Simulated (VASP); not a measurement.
# Al2O in VASP: further runs

The runs below take Al2O through single point, with PBE.

All numbers are computed with VASP 6.6.1; they aren't measurements. Logs are shortened: lines on timing, memory, paths and dates and some standing lists are left out, and cuts for length are marked.

### 1 The cell of the first run

The cell holds a slab with vacuum, 6 atoms: a = 4.024 Å, b = 4.024 Å, c = 11.750 Å, α = 90.00°, β = 90.00°, γ = 60.00°.

### 2 Single point, PBE

INCAR reads:

```
SYSTEM = Al2O
PREC = Accurate
ENCUT = 520
EDIFF = 1E-6
ISMEAR = 1
SIGMA = 0.2
LREAL = .False.
LASPH = .True.
NELM = 100
ALGO = Normal
ISIF = 2
LWAVE = .False.
LCHARG = .True.
LDIPOL = .True.
IDIPOL = 3
DIPOL = 0.5 0.5 0.488
GGA = PE
LELF = .True.
LVHAR = .True.
LVACPOTAV = .True.
NBANDS = 21
```

KPOINTS reads:

```
Automatic mesh
0
Gamma
  5 5 1
  0 0 0
```

POSCAR reads:

```
Al2O
1.0
    4.0244416766      0.0000000000      0.0000000000
    2.0122208383      3.4852687280      0.0000000000
    0.0000000000      0.0000000000     11.7504000209
Al O
4 2
Direct
    0.3333333333      0.3333333333      0.3252217550
    0.0000000000      1.0000000000      0.4650443510
    0.6666666667      0.6666666667      0.6048669470
    0.3333333333      0.3333333333      0.7446895429
    0.0000000000      0.0000000000      0.2553104571
    0.3333333333      0.3333333333      0.5349556490
```

Potentials or basis: VASP PAW PBE potentials, release 64 (Al, O).

Run with:

```console
> cat potpaw_PBE.64/Al/POTCAR potpaw_PBE.64/O/POTCAR > POTCAR
> mpirun -np 1 vasp_std > vasp.out
```

OUTCAR:

```text
SYSTEM = Al2O
   PREC = Accurate
   ENCUT = 520
   EDIFF = 1E-6
   ISMEAR = 1
   LREAL = .False.
   LASPH = .True.
   NELM = 100
   ISIF = 2
   GGA = PE

 ion  position               nearest neighbor table
   1  0.333  0.333  0.325-   5 2.46   5 2.46   5 2.46   6 2.46   2 2.85   2 2.85   2 2.85
   2  0.000  0.000  0.465-   5 2.46   6 2.46   6 2.46   6 2.46   3 2.85   1 2.85   3 2.85   1 2.85
                             3 2.85   1 2.85
   3  0.667  0.667  0.605-   6 2.46   6 2.46   6 2.46   4 2.85   4 2.85   4 2.85   2 2.85   2 2.85
                             2 2.85
   4  0.333  0.333  0.745-   6 2.46   3 2.85   3 2.85   3 2.85
   5  0.000  0.000  0.255-   2 2.46   1 2.46   1 2.46   1 2.46
   6  0.333  0.333  0.535-   4 2.46   2 2.46   3 2.46   3 2.46   2 2.46   2 2.46   3 2.46   1 2.46

  LATTYP: Found a hexagonal cell.
 ALAT       =     4.0244416766
 C/A-ratio  =     2.9197590536

  Lattice vectors:

 A1 = (  -2.0122208383,  -3.4852687280,   0.0000000000)
 A2 = (   4.0244416766,   0.0000000000,   0.0000000000)
 A3 = (   0.0000000000,   0.0000000000,  11.7504000209)

Analysis of symmetry for initial positions (statically):
=====================================================================
 Subroutine PRICEL returns:
 Original cell was already a primitive cell.

 Routine SETGRP: Setting up the symmetry group for a
 hexagonal supercell.

 Subroutine GETGRP returns: Found  6 space group operations
 (whereof  6 operations were pure point group operations)
 out of a pool of 24 trial point group operations.

The static configuration has the point symmetry C_3v.

Analysis of symmetry for dynamics (positions and initial velocities):
=====================================================================
 Subroutine PRICEL returns:
 Original cell was already a primitive cell.

 Routine SETGRP: Setting up the symmetry group for a
 hexagonal supercell.

 Subroutine GETGRP returns: Found  6 space group operations
 (whereof  6 operations were pure point group operations)
 out of a pool of 24 trial point group operations.

The dynamic configuration has the point symmetry C_3v.

 Subroutine INISYM returns: Found  6 space group operations
 (whereof  6 operations are pure point group operations),
 and found     1 'primitive' translations

----------------------------------------------------------------------------------------

                                     Primitive cell

  volume of cell :     164.8142

  direct lattice vectors                    reciprocal lattice vectors
     4.024441677  0.000000000  0.000000000     0.248481673 -0.143460961  0.000000000
     2.012220838  3.485268728  0.000000000     0.000000000  0.286921921  0.000000000
     0.000000000  0.000000000 11.750400021     0.000000000  0.000000000  0.085103486

  length of vectors
     4.024441677  4.024441677 11.750400021     0.286921921  0.286921921  0.085103486

  position of ions in fractional coordinates (direct lattice)
     0.333333333  0.333333333  0.325221755
     0.000000000  0.000000000  0.465044351
     0.666666667  0.666666667  0.604866947
     0.333333333  0.333333333  0.744689543
     0.000000000  0.000000000  0.255310457
     0.333333333  0.333333333  0.534955649

  ion indices of the primitive-cell ions
   primitive index   ion index
                 1           1
                 2           2
                 3           3
                 4           4
                 5           5
                 6           6

----------------------------------------------------------------------------------------

 KPOINTS: Automatic mesh

Automatic generation of k-mesh.
 Grid dimensions read from file:
 generate k-points for:    5    5    1

 Generating k-lattice:

  Cartesian coordinates                     Fractional coordinates (reciprocal lattice)
     0.049696335 -0.028692192  0.000000000     0.200000000  0.000000000  0.000000000
     0.000000000  0.057384384  0.000000000     0.000000000  0.200000000  0.000000000
     0.000000000  0.000000000  0.085103486     0.000000000  0.000000000  1.000000000

  Length of vectors
     0.057384384  0.057384384  0.085103486

  Shift w.r.t. Gamma in fractional coordinates (k-lattice)
     0.000000000  0.000000000  0.000000000

 Subroutine IBZKPT returns following result:
 ===========================================

 Found      5 irreducible k-points:

 Following reciprocal coordinates:
            Coordinates               Weight
  0.000000  0.000000  0.000000      1.000000
  0.200000  0.000000  0.000000      6.000000
  0.400000  0.000000  0.000000      6.000000
  0.400000  0.200000  0.000000      6.000000
 -0.400000  0.200000  0.000000      6.000000
   k-points           NKPTS =      5   k-points in BZ     NKDIM =      5   number of bands    NBANDS=     21
   number of dos      NEDOS =    301   number of ions     NIONS =      6
   total plane-waves  NPLWV =  81000
   dimension x,y,z NGX =    30 NGY =   30 NGZ =   90
   dimension x,y,z NGXF=    60 NGYF=   60 NGZF=  180
   ions per type =               4   2
   NGX,Y,Z   is equivalent  to a cutoff of  12.39, 12.39, 12.73 a.u.
   NGXF,Y,Z  is equivalent  to a cutoff of  24.79, 24.79, 25.47 a.u.
 SYSTEM =  Al2O
   PREC   = accura    normal or accurate (medium, high low for compatibility)
   ISTART =      0    job   : 0-new  1-cont  2-samecut
   ICHARG =      2    charge: 1-file 2-atom 10-const
   ISPIN  =      1    spin polarized calculation?
   LNONCOLLINEAR =      F non collinear calculations
   LSORBIT =      F    spin-orbit coupling
   LASPH  =      T    aspherical Exc in radial PAW
   ENCUT  =  520.0 eV  38.22 Ry    6.18 a.u.   7.48  7.48 21.85*2*pi/ulx,y,z
   NELM   =    100;   NELMIN=  2; NELMDL= -5     # of ELM steps
   EDIFF  = 0.1E-05   stopping-criterion for ELM
   LREAL  =      F    real-space projection
   EDIFFG = 0.1E-04   stopping-criterion for IOM
   NSW    =      0    number of steps for IOM
   IBRION =     -1    ionic relax: 0-MD 1-quasi-New 2-CG
   NFREE  =      0    steps in history (QN), initial steepest desc. (CG)
   ISIF   =      2    stress and relaxation
   ISYM   =      2    0-nonsym 1-usesym 2-fastsym
   POTIM  = 0.5000    time-step for ionic-motion
   TEBEG  =    0.0;   TEEND  =   0.0 temperature during run
   PSTRESS=    0.0 pullay stress
   NELECT =      24.0000    total number of electrons
   NUPDOWN=      -1.0000    fix difference up-down
   EMIN   =  10.00;   EMAX   =-10.00  energy-range for DOS
   EFERMI =   0.00;   METHOD = LEGACY
   ISMEAR =     1;   SIGMA  =   0.20  broadening in eV -4-tet -1-fermi 0-gaus
   EFERMI_NEDOS =   21; number of points for ismear=-14 and -15
   IALGO  =     38    algorithm
   IMIX   =      4    mixing-type and parameters
     AMIX     =   0.40;   BMIX     =  1.00
     AMIX_MAG =   1.60;   BMIX_MAG =  1.00
  volume/ion in A,a.u.               =      27.47       185.37
  Fermi-wavevector in a.u.,A,eV,Ry     =   0.861285  1.627593 10.092971  0.741812
  Thomas-Fermi vector in A             =   1.978916
   LORBIT       =      0    0 simple, 1 ext, 2 COOP (PROOUT), +10 PAW based schemes
   GGA     = PE    functional components
   LHFCALC =     F    Hartree Fock is set to
   AEXX    =    0.0000 exact exchange contribution
   IVDW    =     0    specifies the selected vdW correction
   LEPSILON=     F    determine dielectric tensor
   LRPA    =     F    only Hartree local field effects (RPA)
 non-spin polarized calculation
 Methfessel and Paxton  Order N= 1 SIGMA  =   0.20
  energy-cutoff  :      520.00
  volume of cell :      164.81
 maximum number of plane-waves:      4465
 NGX is ok and might be reduce to    30
   NGX = 15   NGY = 15   NGZ = 43

 number of electron      24.0000004 magnetization

 dipolmoment           0.000000      0.000000     -0.172532 electrons x Angstroem

 Free energy of the ion-electron system (eV)
  ---------------------------------------------------
  ext. energy  EPLUGINS =         0.00000000
  ---------------------------------------------------
  free energy    TOTEN  =       -24.40014658 eV

  energy without entropy =      -24.39443695  energy(sigma->0) =      -24.39824337

 E-fermi :   1.3435     XC(G=0):  -6.9113

 val. band max:        1.2570688999   @ k =  -0.4000   0.2000   0.0000
 cond. band min:       1.3582140703   @ k =   0.2000   0.0000   0.0000
 fundamental gap:      0.1011451703
 Fermi energy:         1.3434871261

 k-point     1 :       0.0000    0.0000    0.0000
  band No.  band energies     occupation
      1     -17.5151      2.00000
      2     -15.8297      2.00000
      3      -6.1597      2.00000
      4      -5.5582      2.00000
      5      -3.2536      2.00000
      6      -3.2536      2.00000
      7      -2.1330      2.00000
      8      -1.8173      2.00000
      9      -1.3975      2.00000
     10      -1.3975      2.00000
     11       0.0104      2.00000
     12       1.8168     -0.00412
     13       3.2254     -0.00000
     14       3.2254     -0.00000
     15       3.4731     -0.00000
     16       5.0728     -0.00000
     17       5.0728     -0.00000
     18       5.3690      0.00000
     19       5.3690      0.00000
     20       6.1096      0.00000
     21       6.6156      0.00000

 k-point     2 :       0.2000    0.0000    0.0000
  band No.  band energies     occupation
      1     -17.4604      2.00000
      2     -15.7940      2.00000
      3      -5.8700      2.00000
      4      -5.7553      2.00000
      5      -3.5535      2.00000
      6      -3.4606      2.00000
      7      -2.1288      2.00000
      8      -1.9605      2.00000
      9      -1.5122      2.00000
     10      -1.0124      2.00000
     11       0.6273      2.00001
     12       1.3582      0.87574
     13       2.1840     -0.00000
     14       3.1662     -0.00000
     15       3.4155     -0.00000
     16       3.9159     -0.00000
     17       4.1926     -0.00000
     18       4.1997     -0.00000
     19       5.8531      0.00000
     20       6.1548      0.00000
     21       7.1103      0.00000

 k-point     3 :       0.4000    0.0000    0.0000
  band No.  band energies     occupation
      1     -17.3696      2.00000
      2     -15.7352      2.00000
      3      -6.1687      2.00000
      4      -5.1678      2.00000
      5      -3.7522      2.00000
      6      -3.5720      2.00000
      7      -2.6941      2.00000
      8      -1.8583      2.00000
      9      -1.6876      2.00000
     10      -0.6432      2.00000
     11      -0.0712      2.00000
     12       1.0797      2.06851
     13       1.5992     -0.07009
     14       2.8617     -0.00000
     15       3.1447     -0.00000
     16       3.5391     -0.00000
     17       3.9166     -0.00000
     18       4.4140     -0.00000
     19       5.3986      0.00000
     20       6.3400      0.00000
     21       6.7288      0.00000

 k-point     4 :       0.4000    0.2000    0.0000
  band No.  band energies     occupation
      1     -17.3874      2.00000
      2     -15.7466      2.00000
      3      -5.9774      2.00000
      4      -5.3383      2.00000
      5      -4.1943      2.00000
      6      -3.3886      2.00000
      7      -2.2369      2.00000
      8      -2.1592      2.00000
      9      -1.7856      2.00000
     10      -0.0268      2.00000
     11       0.2559      2.00000
     12       1.2383      1.76820
     13       1.7592     -0.01231
     14       2.0371     -0.00001
     15       2.3232     -0.00000
     16       3.7803     -0.00000
     17       4.3274     -0.00000
     18       4.6733     -0.00000
     19       5.2644     -0.00000
     20       6.6380      0.00000
     21       7.2516      0.00000

 k-point     5 :      -0.4000    0.2000    0.0000
  band No.  band energies     occupation
      1     -17.3414      2.00000
      2     -15.7169      2.00000
      3      -5.9595      2.00000
      4      -4.9226      2.00000
      5      -4.7989      2.00000
      6      -3.2521      2.00000
      7      -2.5019      2.00000
      8      -2.0905      2.00000
      9      -1.4634      2.00000
     10      -0.8964      2.00000
     11       0.5592      2.00000
     12       1.0371      2.05243
     13       1.2571      1.66111
     14       1.7734     -0.00957
     15       3.0178     -0.00000
     16       3.1823     -0.00000
     17       4.2848     -0.00000
     18       4.7827     -0.00000
     19       5.7469      0.00000
     20       5.9244      0.00000
     21       7.1864      0.00000

------------------------ aborting loop because EDIFF is reached ----------------------------------------

  FORCE on cell =-STRESS in cart. coord.  units (eV):
  Direction    XX          YY          ZZ          XY          YZ          ZX
  --------------------------------------------------------------------------------------
  -------------------------------------------------------------------------------------
  Total       -6.7860969     -6.7860969     -5.9395302      0.0000000      0.0000000      0.0000000
  in kB      -65.9684201    -65.9684201    -57.7388482      0.0000000      0.0000000      0.0000000
  external PRESSURE =     -63.2252294 kB  Pullay stress =       0.0000000 kB

 VOLUME and BASIS-vectors are now :
 -----------------------------------------------------------------------------
  energy-cutoff  :      520.00
  volume of cell :      164.81
      direct lattice vectors                 reciprocal lattice vectors
     4.024441677  0.000000000  0.000000000     0.248481673 -0.143460961  0.000000000
     2.012220838  3.485268728  0.000000000     0.000000000  0.286921921  0.000000000
     0.000000000  0.000000000 11.750400021     0.000000000  0.000000000  0.085103486

 POSITION                                       TOTAL-FORCE (eV/Angst)
 -----------------------------------------------------------------------------------
      2.01222      1.16176      3.82149        -0.000000      0.000000     -1.873033
      0.00000      0.00000      5.46446         0.000000     -0.000000     -0.311337
      4.02444      2.32351      7.10743         0.000000     -0.000000      0.193750
      2.01222      1.16176      8.75040         0.000000      0.000000     -0.598276
      0.00000      0.00000      3.00000         0.000000      0.000000      2.917059
      2.01222      1.16176      6.28594        -0.000000      0.000000     -0.328163
 -----------------------------------------------------------------------------------
    total drift:                                0.000000      0.000000     -0.026505

  FREE ENERGIE OF THE ION-ELECTRON SYSTEM (eV)
  ---------------------------------------------------
  free  energy   TOTEN  =       -24.4001465841 eV

  energy  without entropy=      -24.3944369511  energy(sigma->0) =      -24.39824337
```

It took 46 s on 1 thread of Intel Xeon 8259CL, shared host; peak memory 0.26 GiB.

What came out:

```
Free energy            : -24.4001 eV
Largest force          : 2.917 eV/Å
Band gap on the k mesh : zero (band 12 reaches 1.82 eV, above the bottom of band 13 at 1.26 eV)
```

Forces in eV/Å, atoms in the order of the input:
```
Al   0.000  0.000 -1.873
Al   0.000  0.000 -0.311
Al   0.000  0.000  0.194
Al   0.000  0.000 -0.598
O    0.000  0.000  2.917
O    0.000  0.000 -0.328
```

Caveat: the k points lie up to 0.36 Å⁻¹ apart.

### 3 Single point, PBE

This run uses another cell than the first one, of 32.14 Å³/atom, 1.170 times its volume.

INCAR reads:

```
SYSTEM = Al2O
PREC = Accurate ; ENCUT = 520
EDIFF = 1E-7 ; ISMEAR = 1
SIGMA = 0.2 ; LREAL = .FALSE.
LASPH = .TRUE. ; NELM = 60
ALGO = Normal ; ISIF = 2
LWAVE = .FALSE. ; LCHARG = .FALSE.
LDIPOL = .TRUE. ; IDIPOL = 3
DIPOL = 0.5 0.5 0.490 ; GGA = PE
NBANDS = 21
```

KPOINTS reads:

```
regular mesh
0
G
  5 5 1
  0 0 0
```

POSCAR reads:

```
Al2O
1.0
    4.0244416766      0.0000000000      0.0000000000
    2.0122208383      3.4852687280      0.0000000000
    0.0000000000      0.0000000000     13.7504000209
Al O
4 2
Direct
    0.3333333333      0.3333333333      0.3506433056
    0.0000000000      1.0000000000      0.4701286611
    0.6666666667      0.6666666667      0.5896140166
    0.3333333333      0.3333333333      0.7090993721
    0.0000000000      0.0000000000      0.2909006279
    0.3333333333      0.3333333333      0.5298713389
```

Potentials or basis: VASP PAW PBE potentials, release 64 (Al, O).

Run with:

```console
> cat potpaw_PBE.64/Al/POTCAR potpaw_PBE.64/O/POTCAR > POTCAR
> mpirun -np 1 vasp_std > vasp.out
```

OUTCAR:

```text
SYSTEM = Al2O
   PREC = Accurate
   ENCUT = 520
   EDIFF = 1E-7
   ISMEAR = 1
   LREAL = .FALSE.
   LASPH = .TRUE.
   NELM = 60
   ISIF = 2
   GGA = PE

 ion  position               nearest neighbor table
   1  0.333  0.333  0.351-   5 2.46   5 2.46   5 2.46   6 2.46   2 2.85   2 2.85   2 2.85
   2  0.000  0.000  0.470-   5 2.46   6 2.46   6 2.46   6 2.46   1 2.85   3 2.85   1 2.85   3 2.85
                             1 2.85   3 2.85
   3  0.667  0.667  0.590-   6 2.46   6 2.46   6 2.46   4 2.85   2 2.85   4 2.85   2 2.85   2 2.85
                             4 2.85
   4  0.333  0.333  0.709-   6 2.46   3 2.85   3 2.85   3 2.85
   5  0.000  0.000  0.291-   1 2.46   2 2.46   1 2.46   1 2.46
[... 312 lines left out ...]
  Total       -6.7447257     -6.7447257     -5.9671435      0.0000000      0.0000000     -0.0000000
  in kB      -56.0296144    -56.0296144    -49.5701030      0.0000000      0.0000000     -0.0000000
  external PRESSURE =     -53.8764440 kB  Pullay stress =       0.0000000 kB

 VOLUME and BASIS-vectors are now :
 -----------------------------------------------------------------------------
  energy-cutoff  :      520.00
  volume of cell :      192.87
      direct lattice vectors                 reciprocal lattice vectors
     4.024441677  0.000000000  0.000000000     0.248481673 -0.143460961  0.000000000
     2.012220838  3.485268728  0.000000000     0.000000000  0.286921921  0.000000000
     0.000000000  0.000000000 13.750400021     0.000000000  0.000000000  0.072725157

 POSITION                                       TOTAL-FORCE (eV/Angst)
 -----------------------------------------------------------------------------------
      2.01222      1.16176      4.82149         0.000000      0.000000     -1.872639
      0.00000      0.00000      6.46446         0.000000      0.000000     -0.312002
      4.02444      2.32351      8.10743        -0.000000      0.000000      0.191558
      2.01222      1.16176      9.75040        -0.000000     -0.000000     -0.573704
      0.00000      0.00000      4.00000        -0.000000      0.000000      2.907438
      2.01222      1.16176      7.28594        -0.000000     -0.000000     -0.340652
 -----------------------------------------------------------------------------------
    total drift:                                0.000001      0.000000     -0.002166

  FREE ENERGIE OF THE ION-ELECTRON SYSTEM (eV)
  ---------------------------------------------------
  free  energy   TOTEN  =       -24.4076201193 eV

  energy  without entropy=      -24.4013574139  energy(sigma->0) =      -24.40553255

 vacuum level on the upper side and lower side of the slab         3.114         5.438
```

OSZICAR:

```text
N       E                     dE             d eps       ncg     rms          rms(c)
DAV:   1     0.118487160250E+03    0.11849E+03   -0.87738E+03   210   0.875E+02
DAV:   2    -0.735956025186E+01   -0.12585E+03   -0.11921E+03   283   0.176E+02
DAV:   3    -0.281255249464E+02   -0.20766E+02   -0.20245E+02   276   0.721E+01
[... 14 lines left out ...]
DAV:  18    -0.244076180967E+02   -0.12572E-04   -0.12527E-05   235   0.197E-02    0.659E-03
DAV:  19    -0.244076201842E+02   -0.20876E-05   -0.65359E-06   240   0.121E-02    0.268E-03
DAV:  20    -0.244076200065E+02    0.17767E-06   -0.13302E-06   235   0.399E-03    0.132E-03
DAV:  21    -0.244076201237E+02   -0.11717E-06   -0.23592E-07   193   0.233E-03    0.698E-04
DAV:  22    -0.244076201193E+02    0.44447E-08   -0.34708E-08   223   0.942E-04
   1 F= -.24407620E+02 E0= -.24405533E+02  d E =-.626271E-02
```

Wall time 69 s (1 thread of Intel Xeon 8259CL, shared host); peak memory 0.29 GiB.

Results:

* Free energy: -24.4076 eV
* Largest force: 2.907 eV/Å
* Band gap on the k mesh: zero (band 12 reaches 0.90 eV, above the bottom of band 13 at 0.36 eV)

Forces on the atoms (eV/Å):
```
Al   0.000  0.000 -1.873
Al   0.000  0.000 -0.312
Al   0.000  0.000  0.192
Al   0.000  0.000 -0.574
O    0.000  0.000  2.907
O    0.000  0.000 -0.341
```

Levels at points of the mesh, in eV from the Fermi level:
| k point | band 9 | band 10 | band 11 | band 12 | band 13 | band 14 | band 15 | band 16 |
| --- | --- | --- | --- | --- | --- | --- | --- | --- |
| (0.00, 0.00, 0.00) | -2.74 | -2.74 | -1.34 | 0.45 | 1.88 | 1.88 | 2.15 | 3.73 |

Caveat: the k points lie up to 0.36 Å⁻¹ apart.

(Part 1 of 2 ends here.)

The «fundamental gap» in VASP's log is the distance between the sampled levels on either side of the Fermi energy, which even a metal has on a finite mesh.

A second look at the settings:

There is a warning in the output of one of the VASP runs behind these results (Al2O, PBE, 5×5×1 mesh):

```
The minimum charge density times volume of the cell along the axis
of the dipole correction is larger 1E-1, which could mean that your
workfunction is not accurate as there is no field free region in
your cell. Please consider either increasing the size of your cell
along the dipole correction (vacuum dimension) or perhaps
increasing the precision of your calculation.
```

The vacuum is too thin. The density hasn't died away where the dipole correction puts its step in the potential, so the correction isn't reliable.

The run was repeated with 8 Å more vacuum, the slab at the cell's centre, and this line in the INCAR, and nothing else changed:

```
DIPOL = 0.5 0.5 0.5
```

The warning no longer appears.

|  | first run | second run |
| --- | --- | --- |
| dipole moment along the normal (e·Å) | -0.173 | -0.151 |
| energy per atom, σ → 0 (eV) | -4.0664 | -4.0678 |
| largest force on an atom (eV/Å) | 2.917 | 2.907 |

With the change the dipole moment rises by 0.022 e·Å. As far as this setting goes, the second run's values are the better ones. The other settings are as before, and weren't tested. A separate warning, that VASP found no points to average the vacuum level over, does appear in the second run's output, so the level should be checked against the potential. The second run is a new one, and none of those above.

Both runs used VASP 6.6.1, the later one in a build with local bug fixes that don't change this comparison. The second took 48 s on one core of an Intel Xeon 6975P-C, on a shared host.
